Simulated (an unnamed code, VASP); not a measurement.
**Te2Mo: VASP beside the unnamed code**

Wanted: the spread between two codes on one cell, functional and k mesh. The cell is taken from a series of runs on this material, whose earlier steps may have relaxed, scaled, displaced or heated it; both programs get it as it stands.

Program: the unnamed code. Level of theory: plane waves, with VASP 6.6.1 beside it; PBE. Results are calculated unless marked as measured.

### Step 1. The structure

The cell holds 3 atoms: 1 Mo and 2 Te. Its edges and angles: a = 3.555 Å, b = 3.555 Å, c = 30.400 Å, α = 90.0°, β = 90.0°, γ = 120.0°. Vacuum lies along c.

Coordinates:

```xyz
3
Lattice="3.5552 0.0000 0.0000 -1.7776 3.0789 0.0000 0.0000 0.0000 30.4000" Properties=species:S:1:pos:R:3
Mo    0.0000    2.0526   15.2000
Te    1.7776    1.0263   17.0077
Te    1.7776    1.0263   13.3923
```

### Step 2. VASP: G0W0 gap, PBE

Quasiparticle shifts depend on high empty states and on the cores, so they are the hardest test of two PAW sets.

Lines of VASP's logs that name or quote its potential files are left out.

The run reads the wave functions of an earlier VASP run, which isn't shown here.

Input file INCAR:

```
SYSTEM = Te2Mo
PREC = Accurate
ENCUT = 370
ISMEAR = 0
SIGMA = 0.01
LREAL = .FALSE.
GGA = PE
NBANDS = 432
LASPH = .TRUE.
ALGO = EVGW0
NELMGW = 1
ENCUTGW = 66
NOMEGA = 64
PRECFOCK = Fast
NBANDSGW = 32
LWAVE = .FALSE.
LCHARG = .FALSE.
```

Input file POSCAR:

```
Te2Mo
1.0
    3.5551949043      0.0000000000      0.0000000000
   -1.7775974521      3.0788891025      0.0000000000
    0.0000000000      0.0000000000     30.4000000000
Mo Te
1 2
Direct
    0.3333333333      0.6666666667      0.5000000000
    0.6666666667      0.3333333333      0.5594649961
    0.6666666667      0.3333333333      0.4405350039
```

Input file KPOINTS:

```
Automatic mesh
0
Gamma
9 9 1
0 0 0
```

The projector-augmented-wave data sets are Mo_sv_GW and Te_GW (PBE family, release 64).

The run is started by

```sh
mpirun -np 16 vasp_std
```

Numbers of over 12 decimals in the logs are rounded to 6 here.

The log of the run:

```text
[banner, memory and clock lines left out]
running   16 mpi-ranks, on    1 nodes
 distrk:  each k-point on   16 cores,    1 groups
 distr:  one band on    1 cores,   16 groups

 POSCAR found type information on POSCAR MoTe
 POSCAR found :  2 types and       3 ions
|                                                                             |
|           W    W    AA    RRRRR   N    N  II  N    N   GGGG   !!!           |
|           W    W   A  A   R    R  NN   N  II  NN   N  G    G  !!!           |
|           W    W  A    A  R    R  N N  N  II  N N  N  G       !!!           |
|           W WW W  AAAAAA  RRRRR   N  N N  II  N  N N  G  GGG   !            |
|           WW  WW  A    A  R   R   N   NN  II  N   NN  G    G                |
|           W    W  A    A  R    R  N    N  II  N    N   GGGG   !!!           |
|                                                                             |
|     For optimal performance we recommend to set                             |
|       NCORE = 2 up to number-of-cores-per-socket                            |
|     NCORE specifies how many cores store one orbital (NPAR=cpu/NCORE).      |
|     This setting can greatly improve the performance of VASP for DFT.       |
|     The default, NCORE=1 might be grossly inefficient on modern             |
|     multi-core architectures or massively parallel machines. Do your [...]  |
|     Unfortunately you need to use the default for GW and RPA                |
|     calculations (for HF NCORE is supported but not extensively tested      |
|     yet).                                                                   |
|                                                                             |

|                                                                             |
|           W    W    AA    RRRRR   N    N  II  N    N   GGGG   !!!           |
|           W    W   A  A   R    R  NN   N  II  NN   N  G    G  !!!           |
|           W    W  A    A  R    R  N N  N  II  N N  N  G       !!!           |
|           W WW W  AAAAAA  RRRRR   N  N N  II  N  N N  G  GGG   !            |
|           WW  WW  A    A  R   R   N   NN  II  N   NN  G    G                |
|           W    W  A    A  R    R  N    N  II  N    N   GGGG   !!!           |
|                                                                             |
|     The default for ENCUTGWSOFT is different in this version of VASP.       |
|     please manually set ENCUTGWSOFT =66 in the INCAR file.                  |
|                                                                             |

 LDA part: xc-table for (Slater+PW92), standard interpolation
 found WAVECAR, reading the header
 POSCAR, INCAR and KPOINTS ok, starting setup
 FFT: planning ... GRIDC
 FFT: planning ... GRID_SOFT
 FFT: planning ... GRID
 reading WAVECAR
 the WAVECAR file was read successfully
 initial charge from wavefunction

 The Fermi energy was updated, please check that it is located mid-gap
 values below the HOMO (VB) or above the LUMO (CB) will cause erroneous energies
 E-fermi :  -1.4468

 calculate exact exchange contribution
 the WAVEDER file was read successfully
|                                                                             |
|           W    W    AA    RRRRR   N    N  II  N    N   GGGG   !!!           |
|           W    W   A  A   R    R  NN   N  II  NN   N  G    G  !!!           |
|           W    W  A    A  R    R  N N  N  II  N N  N  G       !!!           |
|           W WW W  AAAAAA  RRRRR   N  N N  II  N  N N  G  GGG   !            |
|           WW  WW  A    A  R   R   N   NN  II  N   NN  G    G                |
|           W    W  A    A  R    R  N    N  II  N    N   GGGG   !!!           |
|                                                                             |
|     Automatic setting of frequency mesh for GW failed. Frequency mesh       |
|     properly not suitable for determining QP energies. Consider             |
|     increasing number of kpoints.                                           |
|                                                                             |

energies w=
    0.000    0.000    0.655    0.000    1.308    0.000    1.958    0.000
    2.605    0.000    3.246    0.000    3.881    0.000    4.509    0.000
    5.129    0.000    5.742    0.000    6.346    0.000    6.942    0.000
    7.530    0.000    8.110    0.000    8.684    0.000    9.250    0.000
    9.810    0.000   10.365    0.000   10.916    0.000   11.463    0.000
   12.007    0.000   12.550    0.000   13.093    0.000   13.636    0.000
   14.182    0.000   14.730    0.000   15.284    0.000   15.843    0.000
   16.410    0.000   16.986    0.000   17.574    0.000   18.174    0.000
   18.790    0.000   19.423    0.000   20.077    0.000   20.753    0.000
   21.455    0.000   22.187    0.000   22.953    0.000   23.756    0.000
   24.604    0.000   25.501    0.000   26.454    0.000   27.472    0.000
   28.565    0.000   29.743    0.000   31.020    0.000   32.412    0.000
   33.939    0.000   35.624    0.000   37.497    0.000   39.596    0.000
   41.967    0.000   44.670    0.000   47.783    0.000   51.412    0.000
   55.697    0.000   60.837    0.000   67.116    0.000   74.957    0.000
   85.020    0.000   98.394    0.000  117.007    0.000  144.643    0.000
 responsefunction array rank=     432
 LDA part: xc-table for (Slater+PW92), standard interpolation

 allocating   4 responsefunctions rank=   432
 shmem allocating  64 responsefunctions rank=   432
 response function shared by NCSHMEM nodes    1
 Doing            4  frequencies on each core in blocks of           64
NQ=   1    0.0000    0.0000    0.0000,
|.........|.........|.........|.........|.........|.........|.........|.........
 performed       1214000 updates of chi_q(r,r)
 total number of BLAS operations       1705.32 Gflops
NQ=   2    0.1111   -0.0000    0.0000,
|.........|.........|.........|.........|.........|.........|.........|.........
 performed       3589000 updates of chi_q(r,r)
 total number of BLAS operations       5025.64 Gflops
NQ=   3    0.2222   -0.0000    0.0000,
|.........|.........|.........|.........|.........|.........|.........|.........
 performed       5964000 updates of chi_q(r,r)
 total number of BLAS operations       8409.81 Gflops
NQ=   4    0.3333   -0.0000    0.0000,
|.........|.........|.........|.........|.........|.........|.........|.........
 performed       8339000 updates of chi_q(r,r)
 total number of BLAS operations      11698.44 Gflops
NQ=   5    0.4444   -0.0000    0.0000,
|.........|.........|.........|.........|.........|.........|.........|.........
 performed      10714000 updates of chi_q(r,r)
 total number of BLAS operations      14800.07 Gflops
NQ=   6    0.1111    0.1111    0.0000,
|.........|.........|.........|.........|.........|.........|.........|.........
 performed      13338000 updates of chi_q(r,r)
 total number of BLAS operations      18485.78 Gflops
NQ=   7    0.2222    0.1111    0.0000,
|.........|.........|.........|.........|.........|.........|.........|.........
 performed      16459000 updates of chi_q(r,r)
 total number of BLAS operations      22684.12 Gflops
NQ=   8    0.3333    0.1111    0.0000,
|.........|.........|.........|.........|.........|.........|.........|.........
 performed      19580000 updates of chi_q(r,r)
 total number of BLAS operations      26680.15 Gflops
NQ=   9    0.4444    0.1111    0.0000,
|.........|.........|.........|.........|.........|.........|.........|.........
 performed      22204000 updates of chi_q(r,r)
 total number of BLAS operations      29972.33 Gflops
NQ=  10    0.2222    0.2222    0.0000,
|.........|.........|.........|.........|.........|.........|.........|.........
 performed      24828000 updates of chi_q(r,r)
 total number of BLAS operations      33331.36 Gflops
NQ=  11    0.3333    0.2222    0.0000,
|.........|.........|.........|.........|.........|.........|.........|.........
 performed      27949000 updates of chi_q(r,r)
 total number of BLAS operations      37169.15 Gflops
NQ=  12    0.3333    0.3333    0.0000,
|.........|.........|.........|.........|.........|.........|.........|.........
 performed      29467000 updates of chi_q(r,r)
 total number of BLAS operations      38904.70 Gflops
 resolving degeneracies of screened two electron integrals

 calculate QP shifts <psi_nk| G(iteration)W_0 |psi_nk>: iteration 1
 entering main loop
```

Hardware: 16 MPI ranks of AMD EPYC 7R43 (Zen 3), shared host.

From OUTCAR (step 2):

```text
ion  position               nearest neighbor table
   1  0.333  0.667  0.500-   2 2.74   3 2.74   2 2.74   3 2.74   2 2.74   3 2.74
   2  0.667  0.333  0.559-   1 2.74   1 2.74   1 2.74   3 3.62
   3  0.667  0.333  0.441-   1 2.74   1 2.74   1 2.74   2 3.62

  LATTYP: Found a hexagonal cell.
 ALAT       =     3.5551949043
 C/A-ratio  =     8.5508673415

 Subroutine GETGRP returns: Found 12 space group operations
 (whereof 12 operations were pure point group operations)

The static configuration has the point symmetry D_3h.

 Found     12 irreducible k-points:

   k-points           NKPTS =     12   k-points in BZ     NKDIM =     81   number of bands    NBANDS=    432

   dimension x,y,z NGX =    24 NGY =   24 NGZ =  192
   dimension x,y,z NGXF=    48 NGYF=   48 NGZF=  384

   ENCUT  =  370.0 eV  27.19 Ry    5.21 a.u.   5.58  5.58 47.68*2*pi/ulx,y,z

   NELECT =      26.0000    total number of electrons

  energy-cutoff  :      370.00
  volume of cell :      332.76
      direct lattice vectors                 reciprocal lattice vectors
     3.555194904  0.000000000  0.000000000     0.281278531  0.162396236  0.000000000
    -1.777597452  3.078889102  0.000000000     0.000000000  0.324792471  0.000000000
     0.000000000  0.000000000 30.400000000     0.000000000  0.000000000  0.032894737

 k-points in reciprocal lattice and weights: Automatic mesh
   0.00000000  0.00000000  0.00000000       0.012
   0.11111111 -0.00000000  0.00000000       0.074
   0.22222222 -0.00000000  0.00000000       0.074
   0.33333333 -0.00000000  0.00000000       0.074
   0.44444444 -0.00000000  0.00000000       0.074
   0.11111111  0.11111111  0.00000000       0.074
   0.22222222  0.11111111  0.00000000       0.148
   0.33333333  0.11111111  0.00000000       0.148
   0.44444444  0.11111111  0.00000000       0.074
   0.22222222  0.22222222  0.00000000       0.074
   0.33333333  0.22222222  0.00000000       0.148
   0.33333333  0.33333333  0.00000000       0.025

 E-fermi :  -1.4468

 QP shifts <psi_nk| G(iteration)W_0 |psi_nk>: iteration 1
 for sc-GW calculations column KS-energies equals QP-energies in previous step
 and V_xc(KS)=  KS-energies - (<T + V_ion + V_H > + <T+V_H+V_ion>^1  + <V_x>^1)
 k-point   1 :       0.0000    0.0000    0.0000
  band No.  KS-energies  QP-energies   sigma(KS)   V_xc(KS)     V^pw_x(r,r')   Z            occupation Imag(sigma)
    ...
     10      -3.6279      -3.6939     -14.8552     -14.7638     -16.5399       0.7217       2.0000       0.2975
     11      -2.8611      -2.8209     -15.5481     -15.6029     -16.4870       0.7325       2.0000       0.1820
     12      -2.8611      -2.8209     -15.5481     -15.6029     -16.4870       0.7325       2.0000       0.1820
     13      -2.4335      -2.4937     -14.5585     -14.4758     -15.2647       0.7271       2.0000       0.1725
     14       1.0560       1.7901     -11.7304     -12.7034      -8.5177       0.7545       0.0000      -0.2827
     15       1.0560       1.7901     -11.7304     -12.7034      -8.5177       0.7545       0.0000      -0.2827
     16       1.3298       2.0819     -12.0817     -13.0807      -8.5810       0.7528       0.0000      -0.3675
     17       1.3298       2.0819     -12.0817     -13.0807      -8.5810       0.7528       0.0000      -0.3675
    ...

 k-point   2 :       0.1111   -0.0000    0.0000
  band No.  KS-energies  QP-energies   sigma(KS)   V_xc(KS)     V^pw_x(r,r')   Z            occupation Imag(sigma)
    ...
     10      -3.4924      -3.5622     -14.7991     -14.7025     -16.3871       0.7235       2.0000       0.2812
     11      -3.0751      -3.0749     -15.2496     -15.2499     -16.3248       0.7311       2.0000       0.1984
     12      -2.7449      -2.9844     -13.1962     -12.8764     -14.2141       0.7489       2.0000       0.1803
     13      -2.4566      -2.4993     -14.7051     -14.6462     -15.4184       0.7261       2.0000       0.1724
     14       0.4660       1.2417     -12.1712     -13.2010      -9.0592       0.7533       0.0000      -0.2434
     15       0.4992       1.2138     -11.8705     -12.8221      -8.6105       0.7510       0.0000      -0.2920
     16       0.9889       1.7227     -12.1866     -13.1641      -8.8142       0.7507       0.0000      -0.3320
     17       1.1928       1.9681     -12.0973     -13.1292      -8.7520       0.7513       0.0000      -0.3039
    ...

 k-point   3 :       0.2222   -0.0000    0.0000
  band No.  KS-energies  QP-energies   sigma(KS)   V_xc(KS)     V^pw_x(r,r')   Z            occupation Imag(sigma)
    ...
     10      -3.5368      -3.6087     -14.7421     -14.6439     -16.1135       0.7318       2.0000       0.2361
     11      -3.1277      -3.2160     -14.5368     -14.4156     -15.8643       0.7289       2.0000       0.2388
     12      -3.0012      -3.4883     -11.2402     -10.5974     -12.5097       0.7578       2.0000       0.2067
     13      -2.6659      -2.6929     -14.8426     -14.8053     -15.6742       0.7255       2.0000       0.1890
     14      -0.3890       0.3396     -12.7156     -13.6998      -9.5828       0.7403       0.0000      -0.2445
     15       0.1435       0.9873     -13.0629     -14.1908      -9.8924       0.7481       0.0000      -0.2354
     16       0.3136       1.0450     -12.7045     -13.6869      -9.5467       0.7446       0.0000      -0.2766
     17       1.4351       2.2772     -12.7041     -13.8306      -9.1220       0.7475       0.0000      -0.3437
    ...

 k-point   4 :       0.3333   -0.0000    0.0000
  band No.  KS-energies  QP-energies   sigma(KS)   V_xc(KS)     V^pw_x(r,r')   Z            occupation Imag(sigma)
    ...
     10      -3.9722      -4.0986     -14.3777     -14.2043     -16.0353       0.7295       2.0000       0.2760
     11      -3.4144      -3.8475     -11.9182     -11.3379     -13.4398       0.7463       2.0000       0.2488
     12      -2.9280      -3.0150     -14.3793     -14.2597     -15.2987       0.7274       2.0000       0.2082
     13      -2.6708      -2.8208     -13.7889     -13.5863     -14.8295       0.7404       2.0000       0.1906
     14      -0.5128       0.2890     -13.9383     -15.0402     -10.6410       0.7275       0.0000      -0.2543
     15      -0.2624       0.5342     -13.9177     -15.0065     -10.8385       0.7317       0.0000      -0.2440
     16       0.6380       1.4568     -12.7731     -13.8649      -9.3529       0.7499       0.0000      -0.2734
     17       1.5904       2.4686     -13.0778     -14.2579      -9.3409       0.7441       0.0000      -0.3727
    ...

[... 4 further parts left out ...]
```

This run has no spin polarisation, so a moment on Mo, if there is one, isn't seen.

### Going back to the frequency grid

The log of VASP's run of step 2 flags a fault:

```text
 -----------------------------------------------------------------------------
|                                                                             |
|           W    W    AA    RRRRR   N    N  II  N    N   GGGG   !!!           |
|           W    W   A  A   R    R  NN   N  II  NN   N  G    G  !!!           |
|           W    W  A    A  R    R  N N  N  II  N N  N  G       !!!           |
|           W WW W  AAAAAA  RRRRR   N  N N  II  N  N N  G  GGG   !            |
|           WW  WW  A    A  R   R   N   NN  II  N   NN  G    G                |
|           W    W  A    A  R    R  N    N  II  N    N   GGGG   !!!           |
|                                                                             |
|     Automatic setting of frequency mesh for GW failed. Frequency mesh       |
|     properly not suitable for determining QP energies. Consider             |
|     increasing number of kpoints.                                           |
|                                                                             |
 -----------------------------------------------------------------------------
```

With NOMEGA = 64 and the range left to VASP, the grid reaches 145 eV, and near 10 eV its points lie 0.55 eV apart. Its first step, 0.66 eV, is too large beside a starting gap of 1.08 eV. The warning suggests more k points, but the grid itself can be refined on the same mesh. A coarse grid also brings a wide broadening, because the default CSHIFT goes as OMEGAMAX/NOMEGA, and that shifts the quasiparticle levels.

The cure is more frequencies, with the end of the grid's dense part (OMEGAMAX) set by hand. CSHIFT is fixed as well, or the broadening would change with every grid. After a fresh ground state and empty bands, the GW step runs with these changes:

```diff
-NOMEGA = 64
+NOMEGA = 384
+MAXMEM = 1400
+OMEGAMAX = 30
+CSHIFT = 0.2
```

MAXMEM only caps each rank's memory. The series that tests it:

| run | NOMEGA | OMEGAMAX (eV) | CSHIFT (eV) | spacing near 10 eV (eV) | grid warning | gap (eV) |
| --- | --- | --- | --- | --- | --- | --- |
| first run | 64 | default | default | 0.55 | yes | 1.861 |
| the same again | 64 | default | default | 0.55 | yes | 1.861 |
| test | 192 | 30 | 0.4 | 0.29 | no | 1.724 |
| test | 192 | 30 | 0.2 | 0.29 | no | 1.698 |
| rerun | 384 | 30 | 0.2 | 0.14 | no | 1.699 |

Doubling the grid from 192 to 384 points moves the gap by 1 meV, and the warning is gone. Halving the broadening from 0.4 to 0.2 eV moves it by 27 meV. The rerun is thus converged in the frequency integration to about 0.02 eV. Differences are taken before rounding. The first run was on 16 MPI ranks of AMD EPYC 7R43 (Zen 3), shared host. The new runs used another build of VASP 6.6.1, on 27 MPI ranks of AMD EPYC (Zen 5) in a virtual machine, shared host.

The quasiparticle gap on this mesh is 1.70 eV, not 1.86 eV: the first grid put it 0.16 eV (10 %) too high. Any other number that rests on VASP's first quasiparticle levels is still that of the coarse grid. The reruns keep the bands, response cutoff and k mesh of the first, so they say nothing about convergence in those.

[end of part 1 of 2]

[Lines on the potential files, build, host, timing and source positions are cut from VASP's logs without a mark.]

[Logs are printed without paths, hosts, clocks, repeated set-up lines and the standing remarks that a program may print on its own settings, such as how far it seeks lower states.]

[Hosts, paths, dates, database ids (printed as entryN), source tags and the programs' standing remarks are cut or masked in the printed files.]

[VASP runs that did not converge can be left out without a line of their own.]
